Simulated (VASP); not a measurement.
The system is Ga2SnSe.

```
Ga Sn Se
1.0
    -3.04661    3.08878    6.38855
     2.98498   -3.00074    6.31447
     3.09602    3.05015   -6.34497
Ga Sn Se
4 2 2
Direct
  0.12673 0.12468 0.51340
  0.61175 0.63234 0.49433
  0.87347 0.38121 0.99558
  0.36558 0.86890 0.98095
  0.02190 0.99934 0.01647
  0.74870 0.25718 0.50024
  0.50147 0.49100 0.99313
  0.25473 0.75706 0.49694
```

The cell was built by a generator and needn't be a form met in nature.

```yaml
Program: VASP 6.6.1
Task: relaxation of cell and atoms
Functional: PBE
Potentials_or_basis: VASP PAW PBE potentials, release 64 (Ga_d, Sn_d, Se)
Cutoff: 520 eV
k_mesh: 4 × 4 × 4
Occupations: gaussian, width 0.15 eV
Spin: no spin polarisation
```

At the start: pressure -1.6 GPa; volume 29.63 Å³/atom.

Q: How do energy, volume and symmetry change on relaxing?

A: Over 30 steps the energy falls by 30.0 meV/atom and the volume is 28.20 Å³/atom (-4.8 %); space group C2 (No. 5, to 0.05 Å).

Step by step:
```tsv
step	energy change (eV)	largest force (eV/Å)	pressure (GPa)	volume (Å³)
1	0.0000	1.0603	-1.56	237.07
2	-0.1865	0.3288	-0.32	227.28
3	-0.1943	0.2669	0.42	224.03
4	-0.1953	0.2742	0.15	224.85
5	-0.1952	0.2499	0.39	224.61
6	-0.2221	0.1476	0.21	225.28
7	-0.2289	0.1529	0.16	225.72
8	-0.2292	0.1720	0.08	225.80
9	-0.2348	0.0731	0.04	226.42
10	-0.2354	0.0939	0.23	226.69
11	-0.2340	0.0665	-0.40	228.80
12	-0.2356	0.0999	-0.18	227.34
13	-0.2373	0.0707	-0.16	227.36
14	-0.2373	0.0632	-0.19	227.36
15	-0.2373	0.0680	-0.19	227.36
16	-0.2387	0.0413	0.00	226.12
17	-0.2388	0.0392	0.26	225.83
18	-0.2387	0.0663	-0.06	226.06
19	-0.2388	0.0386	0.16	225.94
20	-0.2388	0.0646	-0.04	225.99
21	-0.2393	0.0346	-0.17	225.72
22	-0.2392	0.0628	-0.10	225.46
23	-0.2389	0.0493	0.27	225.01
24	-0.2391	0.0732	0.02	225.35
25	-0.2390	0.0532	0.31	225.23
26	-0.2391	0.0686	0.10	225.32
27	-0.2395	0.0310	0.18	225.26
28	-0.2396	0.0138	0.17	225.23
29	-0.2398	0.0289	0.18	225.17
30	-0.2403	0.0275	-0.05	225.62
```

Final structure:
```
CELL_PARAMETERS angstrom
-3.03483 3.03763 6.13102
3.03147 -3.03223 6.12912
3.03324 3.03130 -6.12939
ATOMIC_POSITIONS crystal
Ga 0.12967 0.12916 0.50748
Ga 0.62138 0.63004 0.49619
Ga 0.87619 0.37840 0.00133
Ga 0.37519 0.86856 0.99105
Sn 0.00397 0.00183 0.00309
Sn 0.74661 0.25181 0.49537
Se 0.50201 0.50100 0.99962
Se 0.24931 0.75089 0.49692
```

The PBE cell relaxation behind this (8 atoms in its input) took 29 min of wall time on 4 MPI ranks of Intel Xeon Platinum 8488C (Sapphire Rapids). Command: `mpirun -np 4 vasp_std > vasp.out`. The host was shared with other jobs.

A closer look at the VASP input:

The output of the VASP run above holds a warning:

```
You have a (more or less) 'small supercell' and for smaller cells
it is recommended to use the reciprocal-space projection scheme!
The real-space optimization is not efficient for small cells and it
is also less accurate ...
Therefore, set LREAL=.FALSE. in the INCAR file.
```

LREAL = Auto evaluates the projectors on a real-space grid. That approximation is meant to save time in large cells, and LREAL = .FALSE. avoids its error.

The run was repeated with this line in the INCAR, all else as before:

```
LREAL = .FALSE.
```

The warning no longer appears.

|  | first run | second run |
| --- | --- | --- |
| relaxed volume per atom (Å³) | 28.20 | 28.23 |
| gap on the k mesh (eV) | 0.16 | 0.16 |

Here the values hardly move, which could only be known by checking.

Both runs used VASP 6.6.1, the later one in a build with local bug fixes. The second took 91 min on one core of an Intel Xeon Platinum 8375C, on a shared host.
